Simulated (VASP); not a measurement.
# CdTe: GW quasiparticle gap, part 3 of 4

Wanted: how far GW moves the Kohn-Sham levels of CdTe. The cell is of the zinc-blende type, one of the forms listed for this formula, which need not be the common one. The start is a cell from a database of measured crystal structures.

VASP 6.6.1, plane waves and PAW; the level of theory is named at each step.

So far, quasiparticle gap on the mesh (eV): step 4 (evGW0) 1.63. Also gap on the k-mesh (eV): step 3 (empty bands, functional PBE) 0.751.

### 5. QPGW0

This step: QPGW0 on PBE; plane waves and PAW (Cd_GW, Te_GW) (VASP 6.6.1).

Here the orbitals are updated too, by diagonalising a Hermitian self-energy in the bands up to NBANDSGW.

Input file INCAR:

```
SYSTEM = CdTe
PREC = Accurate
ENCUT = 300
ISMEAR = 0
SIGMA = 0.01
LREAL = .FALSE.
GGA = PE
NBANDS = 440
ALGO = QPGW0
NELMGW = 4
ENCUTGW = 200
NOMEGA = 48
PRECFOCK = Fast
NBANDSGW = 32
LWAVE = .FALSE.
LCHARG = .FALSE.
```

Input file POSCAR:

```
CdTe
1.0
    0.0000000000      3.2400000000      3.2400000000
    3.2400000000      0.0000000000      3.2400000000
    3.2400000000      3.2400000000      0.0000000000
Cd Te
1 1
Direct
    0.0000000000      0.0000000000      0.0000000000
    0.2500000000      0.2500000000      0.2500000000
```

Input file KPOINTS:

```
Automatic mesh
0
Gamma
4 4 4
0 0 0
```

PAW data sets: Cd_GW and Te_GW (PBE family, release 64).

Command:

```
$ mpirun -np 8 vasp_std
```

What it wrote:

```text
[banner, memory and clock lines left out]
running    8 mpi-ranks, on    1 nodes
 distrk:  each k-point on    8 cores,    1 groups
 distr:  one band on    1 cores,    8 groups

 POSCAR found type information on POSCAR CdTe
 POSCAR found :  2 types and       2 ions
 [... a notice as in an earlier step ...]

 [... a notice as in an earlier step ...]

 LDA part: xc-table for (Slater+PW92), standard interpolation
 found WAVECAR, reading the header
 POSCAR, INCAR and KPOINTS ok, starting setup
 FFT: planning ... GRIDC
 FFT: planning ... GRID_SOFT
 FFT: planning ... GRID
 reading WAVECAR
 the WAVECAR file was read successfully
 initial charge from wavefunction
 available memory per node:     69.62 GB, setting MAXMEM to     71287

 The Fermi energy was updated, please check that it is located mid-gap
 values below the HOMO (VB) or above the LUMO (CB) will cause erroneous energies
 E-fermi :   3.7233

 calculate exact exchange contribution
 the WAVEDER file was read successfully
energies w=
    0.000    0.000    0.322    0.000    0.643    0.000    0.961    0.000
    1.275    0.000    1.584    0.000    1.889    0.000    2.188    0.000
    2.481    0.000    2.768    0.000    3.051    0.000    3.329    0.000
    3.603    0.000    3.874    0.000    4.142    0.000    4.410    0.000
    4.677    0.000    4.945    0.000    5.216    0.000    5.490    0.000
    5.769    0.000    6.055    0.000    6.349    0.000    6.654    0.000
    6.972    0.000    7.304    0.000    7.657    0.000    8.031    0.000
    8.431    0.000    8.864    0.000    9.336    0.000    9.854    0.000
   10.428    0.000   11.072    0.000   11.804    0.000   12.642    0.000
   13.620    0.000   14.777    0.000   16.171    0.000   17.889    0.000
   20.059    0.000   22.889    0.000   26.733    0.000   32.249    0.000
   40.809    0.000   55.842    0.000   88.972    0.000  221.041    0.000
 responsefunction array rank=     448
 LDA part: xc-table for (Slater+PW92), standard interpolation

 min. memory requirement per mpi rank    467.1 MB, per node   3736.4 MB

 allocating   6 responsefunctions rank=   448
 shmem allocating  48 responsefunctions rank=   448
 response function shared by NCSHMEM nodes    1
 Doing            6  frequencies on each core in blocks of           48
NQ=   1    0.0000    0.0000    0.0000,
|.........|.........|.........|.........|.........|.........|.........|.........
 performed        721000 updates of chi_q(r,r)
[... 26 lines left out ...]
|.........|.........|.........|.........|.........|.........|.........|.........
 performed      11627000 updates of chi_q(r,r)
 total number of BLAS operations      17663.92 Gflops
 resolving degeneracies of screened two electron integrals

 calculate QP shifts <psi_nk| G(iteration)W_0 |psi_nk>: iteration 1

 QP shifts <psi_nk| G(iteration)W_0 |psi_nk>: iteration 1
 NQ=           1  operations          48
 NQ=           2  operations           6
 NQ=           3  operations          12
 NQ=           4  operations           8
 NQ=           5  operations           2
 NQ=           6  operations           4
 NQ=           7  operations          16
 NQ=           8  operations           8
 allocating   6 responsefunctions rank=   448
 shmem allocating  48 responsefunctions rank=   448
 response function shared by NCSHMEM nodes    1
 Doing            6  frequencies on each core in blocks of           48
NQ=   1    0.0000    0.0000    0.0000,
|.........|.........|.........|.........|.........|.........|.........|.........
 performed        721000 updates of chi_q(r,r)
[... 3 lines left out ...]
 performed       2231000 updates of chi_q(r,r)
 total number of BLAS operations       3293.30 Gflops
NQ=   3    0.5000    0.0000    0.0000,
|.........|.........|.........|.........|.........|.........|.........|.........
 performed       3515000 updates of chi_q(r,r)
 total number of BLAS operations       5229.59 Gflops
NQ=   4    0.2500    0.2500    0.0000,
|.........|.........|.........|.........|.........|.........|.........|.........
 performed       5025000 updates of chi_q(r,r)
 total number of BLAS operations       7473.98 Gflops
NQ=   5    0.5000    0.2500    0.0000,
|.........|.........|.........|.........|.........|.........|.........|.........
 performed       7154000 updates of chi_q(r,r)
 total number of BLAS operations      10727.78 Gflops
NQ=   6   -0.2500    0.2500    0.0000,
|.........|.........|.........|.........|.........|.........|.........|.........
 performed       9058000 updates of chi_q(r,r)
 total number of BLAS operations      13610.83 Gflops
NQ=   7    0.5000    0.5000    0.0000,
|.........|.........|.........|.........|.........|.........|.........|.........
 performed      10174000 updates of chi_q(r,r)
 total number of BLAS operations      15370.91 Gflops
NQ=   8   -0.2500    0.5000    0.2500,
|.........|.........|.........|.........|.........|.........|.........|.........
 performed      11627000 updates of chi_q(r,r)
 total number of BLAS operations      17663.92 Gflops
 resolving degeneracies of screened two electron integrals

 QP shifts <psi_nk| G(iteration)W_0 |psi_nk>: iteration 2
 NQ=           1  operations          48
 NQ=           2  operations           6
 NQ=           3  operations          12
 NQ=           4  operations           8
 NQ=           5  operations           2
 NQ=           6  operations           4
 NQ=           7  operations          16
 NQ=           8  operations           8
 allocating   6 responsefunctions rank=   448
 shmem allocating  48 responsefunctions rank=   448
 response function shared by NCSHMEM nodes    1
 Doing            6  frequencies on each core in blocks of           48
NQ=   1    0.0000    0.0000    0.0000,
|.........|.........|.........|.........|.........|.........|.........|.........
 performed        721000 updates of chi_q(r,r)
[... 3 lines left out ...]
 performed       2231000 updates of chi_q(r,r)
 total number of BLAS operations       3293.30 Gflops
NQ=   3    0.5000    0.0000    0.0000,
|.........|.........|.........|.........|.........|.........|.........|.........
 performed       3515000 updates of chi_q(r,r)
 total number of BLAS operations       5229.59 Gflops
NQ=   4    0.2500    0.2500    0.0000,
|.........|.........|.........|.........|.........|.........|.........|.........
 performed       5025000 updates of chi_q(r,r)
 total number of BLAS operations       7473.98 Gflops
NQ=   5    0.5000    0.2500    0.0000,
|.........|.........|.........|.........|.........|.........|.........|.........
 performed       7154000 updates of chi_q(r,r)
 total number of BLAS operations      10727.78 Gflops
NQ=   6   -0.2500    0.2500    0.0000,
|.........|.........|.........|.........|.........|.........|.........|.........
 performed       9058000 updates of chi_q(r,r)
 total number of BLAS operations      13610.83 Gflops
NQ=   7    0.5000    0.5000    0.0000,
|.........|.........|.........|.........|.........|.........|.........|.........
 performed      10174000 updates of chi_q(r,r)
 total number of BLAS operations      15370.91 Gflops
NQ=   8   -0.2500    0.5000    0.2500,
|.........|.........|.........|.........|.........|.........|.........|.........
 performed      11627000 updates of chi_q(r,r)
 total number of BLAS operations      17663.92 Gflops
 resolving degeneracies of screened two electron integrals

 QP shifts <psi_nk| G(iteration)W_0 |psi_nk>: iteration 3
 NQ=           1  operations          48
 NQ=           2  operations           6
 NQ=           3  operations          12
 NQ=           4  operations           8
 NQ=           5  operations           2
 NQ=           6  operations           4
 NQ=           7  operations          16
 NQ=           8  operations           8
 allocating   6 responsefunctions rank=   448
 shmem allocating  48 responsefunctions rank=   448
 response function shared by NCSHMEM nodes    1
 Doing            6  frequencies on each core in blocks of           48
NQ=   1    0.0000    0.0000    0.0000,
|.........|.........|.........|.........|.........|.........|.........|.........
 performed        721000 updates of chi_q(r,r)
 total number of BLAS operations        975.41 Gflops
NQ=   2    0.2500    0.0000    0.0000,
|.........|.........|.........|.........|.........|.........|.........|.........
 performed       2231000 updates of chi_q(r,r)
 total number of BLAS operations       3293.30 Gflops
NQ=   3    0.5000    0.0000    0.0000,
|.........|.........|.........|.........|.........|.........|.........|.........
 performed       3515000 updates of chi_q(r,r)
 total number of BLAS operations       5229.59 Gflops
NQ=   4    0.2500    0.2500    0.0000,
|.........|.........|.........|.........|.........|.........|.........|.........
 performed       5025000 updates of chi_q(r,r)
 total number of BLAS operations       7473.98 Gflops
NQ=   5    0.5000    0.2500    0.0000,
|.........|.........|.........|.........|.........|.........|.........|.........
 performed       7154000 updates of chi_q(r,r)
 total number of BLAS operations      10727.78 Gflops
NQ=   6   -0.2500    0.2500    0.0000,
|.........|.........|.........|.........|.........|.........|.........|.........
 performed       9058000 updates of chi_q(r,r)
 total number of BLAS operations      13610.83 Gflops
NQ=   7    0.5000    0.5000    0.0000,
|.........|.........|.........|.........|.........|.........|.........|.........
 performed      10174000 updates of chi_q(r,r)
 total number of BLAS operations      15370.91 Gflops
NQ=   8   -0.2500    0.5000    0.2500,
|.........|.........|.........|.........|.........|.........|.........|.........
 performed      11627000 updates of chi_q(r,r)
 total number of BLAS operations      17663.92 Gflops
 resolving degeneracies of screened two electron integrals

 QP shifts <psi_nk| G(iteration)W_0 |psi_nk>: iteration 4
 NQ=           1  operations          48
 NQ=           2  operations           6
 NQ=           3  operations          12
 NQ=           4  operations           8
 NQ=           5  operations           2
 NQ=           6  operations           4
 NQ=           7  operations          16
 NQ=           8  operations           8
 entering main loop
```

Run time: 48 min. Hardware: 8 MPI ranks of AMD EPYC 7R43, shared host; peak memory 4.1 GiB; 6.4 h of CPU time.

Parts of OUTCAR (step 5):

```text
   NELECT =      18.0000    total number of electrons

 E-fermi :   3.7233

 QP shifts <psi_nk| G(iteration)W_0 |psi_nk>: iteration 1
 k-point   1 :       0.0000    0.0000    0.0000
  band No. DFT-energies  QP-energies  QP-e(diag)   sigma(DFT)    Z            occupation
    ...
      6      -4.6964      -6.5535      -6.5514      -7.4105       0.6835       2.0000
      7       3.3478       2.5983       2.5997       2.3424       0.7441       2.0000
      8       3.3478       2.5983       2.5997       2.3424       0.7441       2.0000
      9       3.3478       2.5983       2.5997       2.3424       0.7441       2.0000
     10       4.0988       4.0663       4.0757       4.0682       0.7553       0.0000
     11       7.9379       7.9129       7.9182       7.9115       0.7482       0.0000
     12       7.9379       7.9129       7.9182       7.9115       0.7482       0.0000
     13       7.9379       7.9129       7.9182       7.9115       0.7482       0.0000
    ...

 k-point   2 :       0.2500    0.0000    0.0000
  band No. DFT-energies  QP-energies  QP-e(diag)   sigma(DFT)    Z            occupation
    ...
      6      -4.6965      -6.4727      -6.5479      -7.4084       0.6827       2.0000
      7       0.6123      -0.1727      -0.1738      -0.4879       0.7145       2.0000
      8       2.9171       2.1498       2.1512       1.8844       0.7416       2.0000
      9       2.9171       2.1498       2.1512       1.8844       0.7416       2.0000
     10       5.3185       5.2687       5.2785       5.2656       0.7567       0.0000
     11       8.4905       8.4739       8.4784       8.4743       0.7443       0.0000
     12       8.4905       8.4739       8.4784       8.4743       0.7443       0.0000
     13       8.7020       8.5962       8.6087       8.5759       0.7397       0.0000
    ...

 QP shifts <psi_nk| G(iteration)W_0 |psi_nk>: iteration 2
 k-point   1 :       0.0000    0.0000    0.0000
  band No. DFT-energies  QP-energies  QP-e(diag)   sigma(DFT)    Z            occupation
    ...
      6      -6.5535      -7.1145      -7.1140      -7.3787       0.6792       2.0000
      7       2.5983       2.4224       2.4236       2.3625       0.7410       2.0000
      8       2.5983       2.4224       2.4236       2.3625       0.7410       2.0000
      9       2.5983       2.4224       2.4236       2.3625       0.7410       2.0000
     10       4.0663       4.0523       4.0534       4.0494       0.7648       0.0000
     11       7.9129       7.8800       7.8828       7.8728       0.7505       0.0000
     12       7.9129       7.8800       7.8828       7.8728       0.7505       0.0000
     13       7.9129       7.8800       7.8828       7.8728       0.7505       0.0000
    ...

 QP shifts <psi_nk| G(iteration)W_0 |psi_nk>: iteration 3
 k-point   1 :       0.0000    0.0000    0.0000
  band No. DFT-energies  QP-energies  QP-e(diag)   sigma(DFT)    Z            occupation
    ...
      6      -7.1145      -7.2967      -7.2963      -7.3814       0.6813       2.0000
      7       2.4224       2.3548       2.3557       2.3325       0.7417       2.0000
      8       2.4224       2.3548       2.3557       2.3325       0.7417       2.0000
      9       2.4224       2.3548       2.3557       2.3325       0.7417       2.0000
     10       4.0523       4.0404       4.0413       4.0379       0.7612       0.0000
     11       7.8800       7.8660       7.8684       7.8645       0.7468       0.0000
     12       7.8800       7.8660       7.8684       7.8645       0.7468       0.0000
     13       7.8800       7.8660       7.8684       7.8645       0.7468       0.0000
    ...

 QP shifts <psi_nk| G(iteration)W_0 |psi_nk>: iteration 4
 k-point   1 :       0.0000    0.0000    0.0000
  band No. DFT-energies  QP-energies  QP-e(diag)   sigma(DFT)    Z            occupation
    ...
      6      -7.2967      -7.3592      -7.3588      -7.3879       0.6811       2.0000
      7       2.3548       2.3186       2.3202       2.3082       0.7418       2.0000
      8       2.3548       2.3186       2.3202       2.3082       0.7418       2.0000
      9       2.3548       2.3186       2.3202       2.3082       0.7418       2.0000
     10       4.0404       4.0314       4.0324       4.0299       0.7600       0.0000
     11       7.8660       7.8607       7.8632       7.8622       0.7466       0.0000
     12       7.8660       7.8607       7.8632       7.8622       0.7466       0.0000
     13       7.8660       7.8607       7.8632       7.8622       0.7466       0.0000
    ...

[... 16 parts as in an earlier step ...]

[... 29 further parts left out ...]
```

Numbers from this step:

```yaml
quasiparticle_gap_on_the_mesh: 1.713 eV
smallest_direct_quasiparticle_gap_on_the_mesh: 1.713 eV
```

QP gap by iteration, by row:

| iteration | gap (eV) | direct gap (eV) |
| --- | --- | --- |
| 1 | 1.468 | 1.468 |
| 2 | 1.63 | 1.63 |
| 3 | 1.686 | 1.686 |
| 4 | 1.713 | 1.713 |

GW takes the gap from 0.751 to 1.713 eV. That is +83 meV against evGW0 on PBE. The last pass still moved it by +27 meV. Spin-orbit coupling is left out. The value holds for 440 bands, ENCUTGW = 200 eV and this mesh, and isn't shown to be converged in them.

### 6. Orbitals for another starting point

This step: PBE; plane waves and PAW (Cd_GW, Te_GW) (VASP 6.6.1).

A hybrid converges faster from good orbitals, so a cheap PBE run writes WAVECAR first.

Input file INCAR:

```
SYSTEM = CdTe
PREC = Accurate
ENCUT = 300
EDIFF = 1E-05
NELM = 100
ISMEAR = 0
SIGMA = 0.01
LREAL = .FALSE.
ALGO = Normal
GGA = PE
NBANDS = 15
LORBIT = 11
LWAVE = .TRUE.
LCHARG = .FALSE.
KPAR = 8
```

POSCAR is that of step 5.

KPOINTS is that of step 5.

Command:

```
$ mpirun -np 8 vasp_std
```

What it wrote:

```text
[banner, memory and clock lines left out]
running    8 mpi-ranks, on    1 nodes
 distrk:  each k-point on    1 cores,    8 groups
 distr:  one band on    1 cores,    1 groups

 POSCAR found type information on POSCAR CdTe
 POSCAR found :  2 types and       2 ions
 [... a notice as in an earlier step ...]

 LDA part: xc-table for (Slater+PW92), standard interpolation
 POSCAR, INCAR and KPOINTS ok, starting setup
 FFT: planning ... GRIDC
 FFT: planning ... GRID_SOFT
 FFT: planning ... GRID
 WAVECAR not read
 entering main loop
       N       E                     dE             d eps       ncg     rms          rms(c)
[... 11 cycles as in an earlier step ...]
DAV:  12    -0.474113485008E+01   -0.38383E-06   -0.37215E-06   260   0.161E-02
   1 F= -.47411349E+01 E0= -.47411349E+01  d E =-.213966E-27
 writing wavefunctions
```

It took 4 s on 8 MPI ranks; peak memory 1.1 GiB; 25 s of CPU time.

OUTCAR, selected parts (step 6):

```text
   NELECT =      18.0000    total number of electrons

 E-fermi :   3.4223

 k-point     1 :       0.0000    0.0000    0.0000
  band No.  band energies     occupation
    ...
      5      -4.6971      2.00000
      6      -4.6971      2.00000
      7       3.3478      2.00000
      8       3.3478      2.00000
      9       3.3478      2.00000
     10       4.0983      0.00000
     11       7.9379      0.00000
     12       7.9379      0.00000
     13       7.9379      0.00000
     14      10.7922      0.00000
    ...

  Total        1.1344141      1.1344141      1.1344141     -0.0000000      0.0000000      0.0000000
  in kB       26.7188126     26.7188126     26.7188126     -0.0000000      0.0000000      0.0000000
  external PRESSURE =      26.7188126 kB  Pullay stress =       0.0000000 kB

  FREE ENERGIE OF THE ION-ELECTRON SYSTEM (eV)
  ---------------------------------------------------
  free  energy   TOTEN  =        -4.7411348501 eV

  energy  without entropy=       -4.7411348501  energy(sigma->0) =       -4.74113485

[... 9 parts as in an earlier step ...]

[... 9 further parts left out ...]
```

This step gave:

```yaml
pressure: 2.672 GPa
gap_on_the_k_mesh: 0.7505 eV
least_direct_gap_on_the_k_mesh: 0.7505 eV
```

The run ends at a pressure of 2.67 GPa.

### A fault in the set-up: too few frequencies

The main run discussed here is from an earlier part, so its input isn't shown above.

VASP gave no warning about it, but the frequency grid of the run of evGW0 on PBE for CdTe with 440 bands and a gap of 1.630 eV is coarse. NOMEGA = 48 has to cover frequencies up to 221 eV, and near 10 eV its points are 0.57 eV apart. A coarse grid also brings a wide broadening, because the default CSHIFT goes as OMEGAMAX/NOMEGA, and that shifts the quasiparticle levels.

The cure is more frequencies, with the end of the grid's dense part (OMEGAMAX) set by hand. CSHIFT is fixed as well, or the broadening would change with every grid. After a fresh ground state and empty bands, the GW step runs with these changes:

```diff
-NOMEGA = 48
+NOMEGA = 1536
+MAXMEM = 1400
+OMEGAMAX = 30
+CSHIFT = 0.4
```

MAXMEM only caps each rank's memory. Started by `mpirun -np 22 vasp_std`, it gives these band edges in OUTCAR:

```text
 k-point   1 :       0.0000    0.0000    0.0000
  band No. old QP-enery  QP-energies   sigma(KS)   T+V_ion+V_H  V^pw_x(r,r')   Z            occupation Imag(sigma)
    ...
      9       2.4490       2.4402     -12.2095      14.6467     -13.3291       0.7483       2.0000       0.0706
     10       4.0760       4.0722      -9.6983      13.7693      -5.7442       0.7708       0.0000      -0.1186
```

All runs of the test:

| run | NOMEGA | OMEGAMAX (eV) | CSHIFT (eV) | spacing near 10 eV (eV) | gap (eV) | wall time |
| --- | --- | --- | --- | --- | --- | --- |
| first run | 48 | default | default | 0.57 | 1.630 | 22 min |
| the same again | 48 | default | default | 0.57 | 1.631 | 8.1 min |
| test | 384 | 30 | 0.8 | 0.15 | 1.721 | 18 min |
| test | 384 | 30 | 0.4 | 0.15 | 1.607 | 19 min |
| test | 768 | 30 | 0.4 | 0.07 | 1.623 | 31 min |
| rerun | 1536 | 30 | 0.4 | 0.04 | 1.632 | 64 min |
| test | 1536 | 30 | 0.2 | 0.04 | 1.595 | 56 min |

Doubling the grid from 768 to 1536 points moves the gap by 9 meV. Halving the broadening from 0.8 to 0.4 eV moves it by 114 meV, and halving it again by 37 meV. The first run was on 8 MPI ranks of AMD EPYC 7R43 (Zen 3), shared host. The new runs used another build of VASP 6.6.1, on 22 MPI ranks of AMD EPYC (Zen 3) in a virtual machine, shared host.

Each of these GW runs was repeated in this way:

| run | first gap (eV) | rerun (eV) | change (eV) | NOMEGA | last doubling (eV) | wall time, on various hosts |
| --- | --- | --- | --- | --- | --- | --- |
| evGW0 on PBE | 1.630 | 1.632 | +0.002 | 48 → 1536 | +0.009 | 22 min (8 ranks) → 64 min (22 ranks) |
| QPGW0 on PBE (step 5) | 1.713 | 1.649 | -0.064 | 48 → 768 (with CSHIFT = 0.2) | +0.024 | 48 min (8 ranks) → 39 min (8 ranks) |

The gaps move by -0.064 to +0.002 eV. Anything else that rests on VASP's first quasiparticle levels still carries the first grid's error. Convergence in the bands, the response cutoff and the k mesh is a separate matter, which this test doesn't settle.

- EvGW0 on PBE. Iterated levels are sensitive to grid and broadening: over the finer runs of its series the gap ranges from 1.59 to 1.72 eV, so the rerun's is at least that uncertain.
- QPGW0 on PBE (step 5). Iterated levels are sensitive to grid and broadening: over the finer runs of its series the gap ranges from 1.63 to 1.71 eV, so the rerun's is at least that uncertain. The last of its 4 passes still moves the gap by 0.03 eV, so it hasn't reached self-consistency.

(Part 3 of 4 ends here.)

[Lines on the potential files, build, host, timing and source positions are cut from VASP's logs without a mark.]

[Logs are printed without paths, hosts, clocks, repeated set-up lines and the standing remarks that a program may print on its own settings, such as how far it seeks lower states.]

[Hosts, paths, dates, database ids (printed as entryN), source tags and the programs' standing remarks are cut or masked in the printed files.]

[Pressures printed for these runs are not shown converged in the cutoff: they can be off by several GPa and have the wrong sign.]

[In band tables of VASP the shares of atoms and orbitals are scaled to a sum of 1 inside the atoms' spheres.]
